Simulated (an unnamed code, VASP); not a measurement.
**Cross-check of HfO2 between VASP and the unnamed code**

One calculation is typed for both programs; each brings its own data sets. How far apart do they land? The cell is taken from a series of runs on this material, whose earlier steps may have relaxed, scaled, displaced or heated it; both programs get it as it stands.

Calculated with the unnamed code; plane waves, with VASP 6.6.1 beside it; PBE.

## Step 1: Starting point

The cell holds 3 atoms: 1 Hf and 2 O. Cell: a = 3.118 Å, b = 3.071 Å, c = 28.700 Å, α = 90.0°, β = 90.0°, γ = 120.5°. Vacuum lies along c.

Coordinates:

```
Hf O
1.0
     3.11815    0.00000    0.00000
    -1.55907    2.64639    0.00000
     0.00000    0.00000   28.70000
Hf O
1 2
Direct
  0.33265 0.66529 0.34843
  0.66701 0.33402 0.38921
  0.66701 0.33402 0.30766
```

## Step 2: VASP: zone-centre phonons, PBE, pair 1

Second derivatives magnify differences that forces hide, and they need a tight electronic threshold.

Lines of VASP's logs that name or quote its potential files are left out.

Contents of INCAR:

```
SYSTEM = HfO2
PREC = Accurate
ENCUT = 600
EDIFF = 1E-08
NELM = 120
ISMEAR = 0
SIGMA = 0.01
LREAL = .FALSE.
ALGO = Normal
GGA = PE
NBANDS = 17
LASPH = .TRUE.
LORBIT = 11
LWAVE = .FALSE.
LCHARG = .FALSE.
ISIF = 2
LDIPOL = .TRUE.
IDIPOL = 3
DIPOL = 0.5 0.5 0.348
LVHAR = .TRUE.
IBRION = 8
GGA_COMPAT = .FALSE.
EFERMI = MIDGAP
NELMDL = -8
KPAR = 2
```

Contents of POSCAR:

```
HfO2
1.0
    3.1181450886      0.0000000000      0.0000000000
   -1.5590725443      2.6463850022      0.0000000000
    0.0000000000      0.0000000000     28.7000000000
Hf O
1 2
Direct
    0.3326456588      0.6652913177      0.3484320557
    0.6670105039      0.3340210078      0.3892069864
    0.6670105039      0.3340210078      0.3076571250
```

Contents of KPOINTS:

```
Automatic mesh
0
Gamma
12 12 1
0 0 0
```

The projector-augmented-wave data sets are Hf_pv and O (PBE family, release 64).

Command:

```bash
mpirun -np 2 vasp_std
```

Numbers of over 12 decimals in the logs are rounded to 6 here.

Log:

```text
[banner, memory and clock lines left out]
running    2 mpi-ranks, on    1 nodes
 distrk:  each k-point on    1 cores,    2 groups
 distr:  one band on    1 cores,    1 groups

 POSCAR found type information on POSCAR HfO
 POSCAR found :  2 types and       3 ions
 LDA part: xc-table for (Slater+PW92), standard interpolation
 POSCAR, INCAR and KPOINTS ok, starting setup
 FFT: planning ... GRIDC
 FFT: planning ... GRID_SOFT
 FFT: planning ... GRID
 WAVECAR not read
 entering main loop
       N       E                     dE             d eps       ncg     rms          rms(c)
DAV:   1     0.149150431644E+03    0.14915E+03   -0.10904E+04  1806   0.107E+03
DAV:   2    -0.134355960073E+02   -0.16259E+03   -0.15630E+03  2039   0.225E+02
DAV:   3    -0.332677733212E+02   -0.19832E+02   -0.19769E+02  1871   0.816E+01
DAV:   4    -0.335839199102E+02   -0.31615E+00   -0.31495E+00  2259   0.113E+01
DAV:   5    -0.335870946656E+02   -0.31748E-02   -0.31727E-02  1945   0.109E+00
DAV:   6    -0.335871658487E+02   -0.71183E-04   -0.71158E-04  2190   0.161E-01
DAV:   7    -0.335871684418E+02   -0.25931E-05   -0.25924E-05  2043   0.281E-02
DAV:   8    -0.335871685526E+02   -0.11077E-06   -0.11076E-06  2211   0.565E-03    0.512E+01
DAV:   9    -0.284070184389E+02    0.51802E+01   -0.25789E+01  1641   0.350E+01    0.480E+01
DAV:  10    -0.281842465127E+02    0.22277E+00   -0.18091E+00  1665   0.984E+00    0.314E+01
DAV:  11    -0.281516732098E+02    0.32573E-01   -0.30941E-01  1857   0.483E+00    0.651E+00
DAV:  12    -0.281348083166E+02    0.16865E-01   -0.40972E-02  1696   0.157E+00    0.163E+00
DAV:  13    -0.281346420567E+02    0.16626E-03   -0.32652E-03  2107   0.416E-01    0.520E-01
DAV:  14    -0.281346434963E+02   -0.14396E-05   -0.88102E-05  1994   0.723E-02    0.186E-01
[...]
DAV:  22    -0.281350336095E+02   -0.72990E-05   -0.17329E-07  2079   0.116E-03    0.815E-04
DAV:  23    -0.281350392711E+02   -0.56616E-05   -0.21587E-07  1956   0.114E-03    0.326E-04
DAV:  24    -0.281350407999E+02   -0.15287E-05   -0.16876E-08  1838   0.395E-04    0.291E-04
DAV:  25    -0.281350419193E+02   -0.11194E-05   -0.16452E-08  1706   0.351E-04    0.162E-04
DAV:  26    -0.281350421542E+02   -0.23497E-06   -0.23249E-09  1774   0.162E-04    0.385E-05
DAV:  27    -0.281350422143E+02   -0.60116E-07    0.99817E-11  1261   0.712E-05    0.155E-05
DAV:  28    -0.281350422263E+02   -0.11930E-07    0.32754E-10  1147   0.304E-05    0.158E-05
DAV:  29    -0.281350422353E+02   -0.90154E-08    0.32440E-10  1207   0.292E-05
   1 F= -.28135042E+02 E0= -.28135042E+02  d E =0.000000E+00
 Linear response reoptimize wavefunctions to high precision
DAV:   1    -0.281350422415E+02   -0.61721E-08    0.35631E-10  1401   0.243E-05
DAV:   2    -0.281350422414E+02    0.58208E-10    0.36534E-10  1084   0.349E-06
 Linear response DOF=           6
 Linear response progress:
  Degree of freedom:   1/  6
       N       E                     dE             d eps       ncg     rms          rms(c)
RMM:   1    -0.216807689693E+00   -0.21681E+00    0.28166E+00  2953   0.102E+01
RMM:   2    -0.209840073595E+00    0.69676E-02   -0.28158E-02  3933   0.118E+00    0.108E+00
RMM:   3    -0.209260659903E+00    0.57941E-03   -0.86014E-04  4744   0.180E-01    0.614E-01
RMM:   4    -0.208495306555E+00    0.76535E-03   -0.18609E-04  5236   0.994E-02    0.188E-01
RMM:   5    -0.208266817427E+00    0.22849E-03   -0.49154E-05  5312   0.325E-02    0.229E-02
RMM:   6    -0.208280847981E+00   -0.14031E-04   -0.20626E-05  5215   0.116E-02    0.210E-02
RMM:   7    -0.208277463749E+00    0.33842E-05   -0.13354E-05  5771   0.306E-03    0.182E-02
RMM:   8    -0.208265301491E+00    0.12162E-04   -0.62542E-06  5119   0.231E-03    0.805E-03
RMM:   9    -0.208268018468E+00   -0.27170E-05   -0.10355E-05  5230   0.833E-04    0.169E-03
RMM:  10    -0.208267817767E+00    0.20070E-06   -0.25793E-06  5774   0.310E-04    0.812E-04
RMM:  11    -0.208267758189E+00    0.59579E-07   -0.11779E-06  5425   0.142E-04    0.420E-05
RMM:  12    -0.208267839402E+00   -0.81213E-07   -0.11793E-06  5667   0.788E-05    0.133E-04
RMM:  13    -0.208267850023E+00   -0.10620E-07   -0.87150E-07  5604   0.534E-05    0.375E-05
RMM:  14    -0.208267866169E+00   -0.16146E-07   -0.81528E-07  5255   0.442E-05    0.430E-05
RMM:  15    -0.208267868867E+00   -0.26979E-08   -0.78868E-07  5069   0.401E-05    0.758E-06
[...]
RMM:  11    -0.207088943846E+00    0.12729E-06   -0.18177E-06  3268   0.165E-04    0.625E-05
RMM:  12    -0.207088956142E+00   -0.12296E-07   -0.11185E-06  3239   0.920E-05    0.295E-05
RMM:  13    -0.207088985086E+00   -0.28944E-07   -0.68977E-07  3213   0.660E-05    0.755E-06
RMM:  14    -0.207089003527E+00   -0.18442E-07   -0.43233E-07  3043   0.581E-05    0.382E-06
RMM:  15    -0.207089003917E+00   -0.39035E-09   -0.23882E-07  2933   0.589E-05    0.142E-06
RMM:  16    -0.207088998367E+00    0.55502E-08   -0.18224E-07  3017   0.457E-05    0.182E-06
RMM:  17    -0.207088998256E+00    0.11111E-09   -0.10112E-07  2910   0.412E-05    0.141E-06
RMM:  18    -0.207088999206E+00   -0.95034E-09   -0.78242E-08  2850   0.406E-05    0.132E-06
 first order change of Fermi-energy   0.72893E+00
 force on displaced ion       1 direction 2 :  -0.000 -13.853  -0.000
 Linear response progress:
  Degree of freedom:   3/  6
[...]
RMM:  24    -0.287702892533E+00   -0.52528E-07    0.36556E-07  2765   0.554E-05    0.161E-06
RMM:  25    -0.287702973105E+00   -0.80572E-07    0.15727E-07  2823   0.552E-05    0.106E-06
RMM:  26    -0.287703026074E+00   -0.52969E-07    0.18879E-07  2765   0.535E-05    0.762E-07
RMM:  27    -0.287703036690E+00   -0.10616E-07    0.28303E-07  2650   0.527E-05    0.591E-07
RMM:  28    -0.287703047717E+00   -0.11026E-07    0.16261E-07  2476   0.525E-05    0.109E-07
RMM:  29    -0.287703048444E+00   -0.72759E-09    0.20299E-07  2293   0.523E-05    0.745E-08
 first order change of Fermi-energy   0.90855E-01
 force on displaced ion       1 direction 3 :   0.000  -0.002 -35.649
 Linear response progress:
  Degree of freedom:   4/  6
       N       E                     dE             d eps       ncg     rms          rms(c)
RMM:   1    -0.360516039158E+00   -0.36052E+00    0.30584E-01  5810   0.384E+00
RMM:   2    -0.357502987474E+00    0.30131E-02   -0.84186E-03  3828   0.628E-01    0.626E-01
RMM:   3    -0.358832357676E+00   -0.13294E-02   -0.73833E-04  3835   0.181E-01    0.375E-01
RMM:   4    -0.361253971512E+00   -0.24216E-02   -0.70844E-04  3781   0.185E-01    0.308E-02
RMM:   5    -0.360925930312E+00    0.32804E-03   -0.41716E-05  4211   0.364E-02    0.211E-02
RMM:   6    -0.360806859421E+00    0.11907E-03   -0.37150E-06  4233   0.130E-02    0.110E-02
RMM:   7    -0.360812638329E+00   -0.57789E-05   -0.50653E-07  4480   0.362E-03    0.670E-03
RMM:   8    -0.360811799168E+00    0.83916E-06   -0.79124E-08  4775   0.105E-03    0.420E-03
RMM:   9    -0.360814740539E+00   -0.29414E-05   -0.50773E-08  4639   0.658E-04    0.166E-03
RMM:  10    -0.360815517382E+00   -0.77684E-06    0.12641E-08  4719   0.466E-04    0.409E-04
RMM:  11    -0.360814842869E+00    0.67451E-06   -0.31600E-10  4567   0.158E-04    0.533E-05
RMM:  12    -0.360814899854E+00   -0.56986E-07   -0.93399E-08  4942   0.874E-05    0.501E-05
RMM:  13    -0.360814959436E+00   -0.59581E-07   -0.85948E-08  4904   0.718E-05    0.175E-05
RMM:  14    -0.360814988555E+00   -0.29120E-07   -0.80495E-08  4798   0.692E-05    0.647E-06
RMM:  15    -0.360814996316E+00   -0.77604E-08   -0.78924E-08  4577   0.663E-05    0.200E-06
 first order change of Fermi-energy   0.93019E-04
 force on displaced ion       2 direction 1 :  -2.691   0.048  -0.003
 Linear response progress:
  Degree of freedom:   5/  6
       N       E                     dE             d eps       ncg     rms          rms(c)
RMM:   1    -0.361195500111E+00   -0.36120E+00    0.29302E-01  3334   0.384E+00
RMM:   2    -0.357162492182E+00    0.40330E-02   -0.88460E-03  2226   0.640E-01    0.625E-01
RMM:   3    -0.358508195119E+00   -0.13457E-02   -0.75582E-04  2254   0.180E-01    0.375E-01
[... 3 lines left out ...]
RMM:   7    -0.360499005071E+00    0.56698E-05   -0.45279E-07  2642   0.364E-03    0.103E-02
RMM:   8    -0.360505505141E+00   -0.65001E-05   -0.14998E-07  2571   0.225E-03    0.417E-03
RMM:   9    -0.360505983194E+00   -0.47805E-06   -0.33509E-08  2606   0.118E-03    0.532E-04
RMM:  10    -0.360508375462E+00   -0.23923E-05   -0.22163E-08  2755   0.366E-04    0.448E-04
RMM:  11    -0.360508872288E+00   -0.49683E-06   -0.60435E-08  2691   0.178E-04    0.848E-05
RMM:  12    -0.360508532359E+00    0.33993E-06   -0.57053E-08  2701   0.108E-04    0.462E-05
RMM:  13    -0.360508588989E+00   -0.56630E-07   -0.64087E-08  2762   0.898E-05    0.257E-05
RMM:  14    -0.360508612105E+00   -0.23116E-07   -0.89456E-08  2731   0.798E-05    0.418E-06
RMM:  15    -0.360508600697E+00    0.11408E-07   -0.85067E-08  2726   0.773E-05    0.624E-06
RMM:  16    -0.360508612091E+00   -0.11394E-07   -0.83044E-08  2810   0.848E-05    0.958E-06
RMM:  17    -0.360508609138E+00    0.29534E-08   -0.69685E-08  2593   0.731E-05    0.439E-06
 first order change of Fermi-energy  -0.51727E+00
 force on displaced ion       2 direction 2 :  -0.000  -2.744  -0.365
 Linear response progress:
  Degree of freedom:   6/  6
       N       E                     dE             d eps       ncg     rms          rms(c)
RMM:   1    -0.418836818743E+00   -0.41884E+00    0.23775E-01  3574   0.407E+00
RMM:   2    -0.390850015505E+00    0.27987E-01   -0.13020E-02  2396   0.795E-01    0.806E-01
RMM:   3    -0.391270551838E+00   -0.42054E-03   -0.76833E-03  2220   0.474E-01    0.514E-01
RMM:   4    -0.391480711329E+00   -0.21016E-03   -0.43050E-03  2231   0.366E-01    0.317E-01
RMM:   5    -0.391771536487E+00   -0.29083E-03   -0.97947E-04  2280   0.177E-01    0.402E-02
RMM:   6    -0.391642528721E+00    0.12901E-03   -0.27991E-05  2468   0.308E-02    0.358E-02
RMM:   7    -0.391649952178E+00   -0.74235E-05   -0.30923E-06  2517   0.140E-02    0.113E-02
RMM:   8    -0.391657638430E+00   -0.76863E-05   -0.13768E-07  2559   0.376E-03    0.609E-03
RMM:   9    -0.391673934674E+00   -0.16296E-04   -0.41846E-07  2561   0.285E-03    0.247E-03
RMM:  10    -0.391694981410E+00   -0.21047E-04   -0.66026E-07  2713   0.276E-03    0.111E-03
RMM:  11    -0.391701429034E+00   -0.64476E-05   -0.18382E-07  2738   0.121E-03    0.777E-04
RMM:  12    -0.391706217170E+00   -0.47881E-05   -0.19901E-07  2772   0.185E-03    0.981E-04
RMM:  13    -0.391703625430E+00    0.25917E-05    0.32016E-07  2822   0.836E-04    0.446E-04
RMM:  14    -0.391700532049E+00    0.30934E-05   -0.42187E-08  2815   0.447E-04    0.334E-04
[...]
RMM:  18    -0.391694994060E+00    0.56643E-06   -0.12184E-07  2791   0.136E-04    0.102E-05
RMM:  19    -0.391694923780E+00    0.70280E-07    0.69017E-08  2811   0.948E-05    0.435E-06
RMM:  20    -0.391694883325E+00    0.40455E-07    0.46833E-07  2740   0.101E-04    0.677E-06
RMM:  21    -0.391694926573E+00   -0.43248E-07    0.19578E-07  2722   0.839E-05    0.347E-06
RMM:  22    -0.391694966222E+00   -0.39649E-07    0.44203E-08  2723   0.785E-05    0.120E-06
RMM:  23    -0.391695005409E+00   -0.39187E-07    0.77645E-08  2607   0.753E-05    0.322E-07
RMM:  24    -0.391695015765E+00   -0.10356E-07    0.81182E-08  2569   0.726E-05    0.500E-07
RMM:  25    -0.391695022201E+00   -0.64360E-08    0.93997E-08  2461   0.724E-05    0.167E-07
 first order change of Fermi-energy  -0.23190E+01
 force on displaced ion       2 direction 3 :  -0.000  -0.419 -19.693
 Linear response finished
```

From OUTCAR (step 2):

```text
ion  position               nearest neighbor table
   1  0.333  0.665  0.348-   2 2.12   3 2.12   2 2.14   3 2.14   2 2.14   3 2.14
   2  0.667  0.334  0.389-   1 2.12   1 2.14   1 2.14
   3  0.667  0.334  0.308-   1 2.12   1 2.14   1 2.14

  LATTYP: Found a base centered orthorhombic cell.
 ALAT       =     3.1181450886
 B/A-ratio  =     1.6974097914
 C/A-ratio  =     9.2041900503

 Subroutine GETGRP returns: Found  4 space group operations
 (whereof  2 operations were pure point group operations)

The static configuration has the point symmetry C_1h.
 The point group associated with its full space group is C_2v.

 Found     43 irreducible k-points:

   k-points           NKPTS =     43   k-points in BZ     NKDIM =     43   number of bands    NBANDS=     17

   dimension x,y,z NGX =    28 NGY =   28 NGZ =  240
   dimension x,y,z NGXF=    56 NGYF=   56 NGZF=  480

   ENCUT  =  600.0 eV  44.10 Ry    6.64 a.u.   6.23  6.13 57.32*2*pi/ulx,y,z

   NELECT =      22.0000    total number of electrons

 k-points in reciprocal lattice and weights: Automatic mesh
   0.00000000  0.00000000  0.00000000       0.007
   0.08333333  0.00000000  0.00000000       0.028
   0.16666667  0.00000000  0.00000000       0.028
   0.25000000  0.00000000  0.00000000       0.028
   0.33333333  0.00000000  0.00000000       0.028
   0.41666667  0.00000000  0.00000000       0.028
   0.50000000  0.00000000  0.00000000       0.014
   0.00000000  0.08333333  0.00000000       0.014
   0.08333333  0.08333333  0.00000000       0.028
[...]
0.16666667  0.41666667  0.00000000       0.014
   0.00000000  0.50000000  0.00000000       0.007

 dipolmoment           0.000000      0.000000     -0.000000 electrons x Angstroem

 average (electrostatic) potential at core
       1 -47.9872       2 -80.3177       3 -80.3177

  Total        0.2953833      1.2187346     -0.4597246      0.0000000      0.0000000      0.0000000
  in kB        1.9983212      8.2449584     -3.1101193      0.0000000      0.0000000      0.0000000
  external PRESSURE =       2.3777201 kB  Pullay stress =       0.0000000 kB

  energy-cutoff  :      600.00
  volume of cell :      236.83
      direct lattice vectors                 reciprocal lattice vectors
     3.118145089  0.000000000  0.000000000     0.320703486  0.188936984  0.000000000
    -1.559072544  2.646385002  0.000000000     0.000000000  0.377873967  0.000000000
     0.000000000  0.000000000 28.700000000     0.000000000  0.000000000  0.034843206

 POSITION                                       TOTAL-FORCE (eV/Angst)
 -----------------------------------------------------------------------------------
     -0.00000      1.76062     10.00000         0.000000      0.005509      0.000000
      1.55907      0.88395     11.17024         0.000000     -0.002754     -0.160644
      1.55907      0.88395      8.82976         0.000000     -0.002754      0.160644
 -----------------------------------------------------------------------------------
    total drift:                                0.000000      0.000515     -0.000128

 Eigenvectors and eigenvalues of the dynamical matrix
 ----------------------------------------------------

   1 f  =   20.482777 THz   128.697082 2PiTHz  683.231892 cm-1    84.709920 meV
             X         Y         Z           dx          dy          dz
     -0.000000  1.760617 10.000000     0.000000    0.006412    0.000000
      1.559073  0.883948 11.170241    -0.000000   -0.010926   -0.707008
      1.559073  0.883948  8.829759    -0.000000   -0.010926    0.707008

   2 f  =   15.257104 THz    95.863212 2PiTHz  508.922210 cm-1    63.098284 meV
             X         Y         Z           dx          dy          dz
     -0.000000  1.760617 10.000000     0.000000    0.000000    0.463510
      1.559073  0.883948 11.170241    -0.000000   -0.021154   -0.626204
      1.559073  0.883948  8.829759    -0.000000    0.021154   -0.626204

   3 f  =   11.171313 THz    70.191431 2PiTHz  372.634900 cm-1    46.200819 meV
             X         Y         Z           dx          dy          dz
     -0.000000  1.760617 10.000000    -0.000000   -0.389681   -0.000000
      1.559073  0.883948 11.170241     0.000000    0.651102   -0.011829
      1.559073  0.883948  8.829759     0.000000    0.651102    0.011829

   4 f  =   11.087074 THz    69.662140 2PiTHz  369.824979 cm-1    45.852433 meV
             X         Y         Z           dx          dy          dz
     -0.000000  1.760617 10.000000    -0.389999    0.000000   -0.000000
      1.559073  0.883948 11.170241     0.651115   -0.000000   -0.000000
      1.559073  0.883948  8.829759     0.651115   -0.000000   -0.000000

   5 f/i=    0.001130 THz     0.007097 2PiTHz    0.037679 cm-1     0.004672 meV
             X         Y         Z           dx          dy          dz
     -0.000000  1.760617 10.000000     0.920815    0.000000   -0.000000
      1.559073  0.883948 11.170241     0.275771    0.000000   -0.000000
      1.559073  0.883948  8.829759     0.275771    0.000000    0.000000

   6 f/i=    0.003203 THz     0.020122 2PiTHz    0.106825 cm-1     0.013245 meV
             X         Y         Z           dx          dy          dz
     -0.000000  1.760617 10.000000     0.000000   -0.920928    0.000000
      1.559073  0.883948 11.170241     0.000000   -0.275583    0.000082
      1.559073  0.883948  8.829759     0.000000   -0.275583   -0.000082

   7 f/i=    1.211430 THz     7.611638 2PiTHz   40.408949 cm-1     5.010069 meV
             X         Y         Z           dx          dy          dz
     -0.000000  1.760617 10.000000     0.000000    0.000000    0.884872
      1.559073  0.883948 11.170241     0.000000    0.048110    0.325862
      1.559073  0.883948  8.829759     0.000000   -0.048110    0.325862

   8 f/i=    4.691134 THz    29.475262 2PiTHz  156.479373 cm-1    19.400961 meV
             X         Y         Z           dx          dy          dz
     -0.000000  1.760617 10.000000    -0.000000   -0.000000    0.000000
      1.559073  0.883948 11.170241    -0.707107    0.000000    0.000000
      1.559073  0.883948  8.829759     0.707107   -0.000000    0.000000

   9 f/i=    4.732631 THz    29.736000 2PiTHz  157.863591 cm-1    19.572582 meV
             X         Y         Z           dx          dy          dz
     -0.000000  1.760617 10.000000     0.000000   -0.000000   -0.046467
      1.559073  0.883948 11.170241     0.000000    0.705151   -0.041018
      1.559073  0.883948  8.829759    -0.000000   -0.705151   -0.041018

 ELASTIC MODULI CONTR FROM IONIC RELAXATION (kBar)
 Direction    XX          YY          ZZ          XY          YZ          ZX
 --------------------------------------------------------------------------------
 XX         -26.6961    -20.3118   -112.6005     -0.0000     -0.0000     -0.0000
 YY         -20.3118    -33.2185   -113.2845     -0.0000      0.0000      0.0000
 ZZ        -112.6005   -113.2845   -517.8527     -0.0000      0.0000     -0.0000
 XY          -0.0000     -0.0000     -0.0000     -2.8121      0.0000      0.0000
 YZ          -0.0000      0.0000      0.0000      0.0000     -0.1590     -0.0000
 ZX          -0.0000      0.0000     -0.0000      0.0000     -0.0000      0.0000
 --------------------------------------------------------------------------------

 vacuum level on the upper side and lower side of the slab         1.688         1.688
```

The gap is read on the k-mesh alone, so it is an upper bound where the band edges lie off the mesh. Energies printed during the response cycles are not total energies of the cell. Harder data sets than Hf_pv exist (the GW ones), and pressures, volumes and forces can shift noticeably with them.

## Going back: the dipole correction in a response run

The input of VASP's phonon run in step 2 combines linear response (IBRION = 8) with the dipole correction (LDIPOL). VASP doesn't warn of that, but in this version the combination can spoil the modes that move atoms along the normal. The modes show it: a free slab can be moved in any direction at no cost, so three of them must be zero, yet only two lie within 10 cm⁻¹ of zero.

The rerun leaves the dipole correction out. Changes to INCAR:

```diff
-LDIPOL = .TRUE.
-IDIPOL = 3
-DIPOL = 0.5 0.5 0.348
-LVHAR = .TRUE.
-KPAR = 2
+KPAR = 8
```

KPAR shares the k points among the ranks. Before and after:

| run | LDIPOL |
| --- | --- |
| first run | on |
| rerun | off |
| finite displacements | on |

The modes in cm⁻¹, with imaginary ones negative and each column sorted, so that a row need not be the same vibration throughout:

| no. | first run | rerun | finite displacements |
| --- | --- | --- | --- |
| 1 | -157.9 | -157.3 | -157.2 |
| 2 | -156.5 | -156.5 | -155.9 |
| 3 | -40.4 | -0.1 | 0.0 |
| 4 | -0.1 | 0.0 | 0.0 |
| 5 | 0.0 | 0.0 | 0.0 |
| 6 | 369.8 | 369.8 | 370.0 |
| 7 | 372.6 | 372.6 | 372.5 |
| 8 | 508.9 | 545.8 | 550.7 |
| 9 | 683.2 | 682.6 | 682.6 |

Finite displacements (IBRION = 6) are an independent check, and do work with the dipole correction. Row by row, the rerun and that check differ by at most 4.9 cm⁻¹. The first run was on 2 MPI ranks of Intel Xeon 6975P-C (Granite Rapids), shared host. The new runs used another build of VASP 6.6.1, on 8 MPI ranks of AMD EPYC (Zen 3) in a virtual machine, shared host.

Row by row, the first run and the rerun differ most at no. 3 (-40.4 against -0.1 cm⁻¹) and no. 8 (508.9 against 545.8 cm⁻¹). The new values replace the first ones. The other numbers above are still those of the first settings.

[end of part 1 of 2]

[Lines on the potential files, build, host, timing and source positions are cut from VASP's logs without a mark.]

[Logs are printed without paths, hosts, clocks, repeated set-up lines and the standing remarks that a program may print on its own settings, such as how far it seeks lower states.]

[Hosts, paths, dates, database ids (printed as entryN), source tags and the programs' standing remarks are cut or masked in the printed files.]

[VASP runs that did not converge can be left out without a line of their own.]
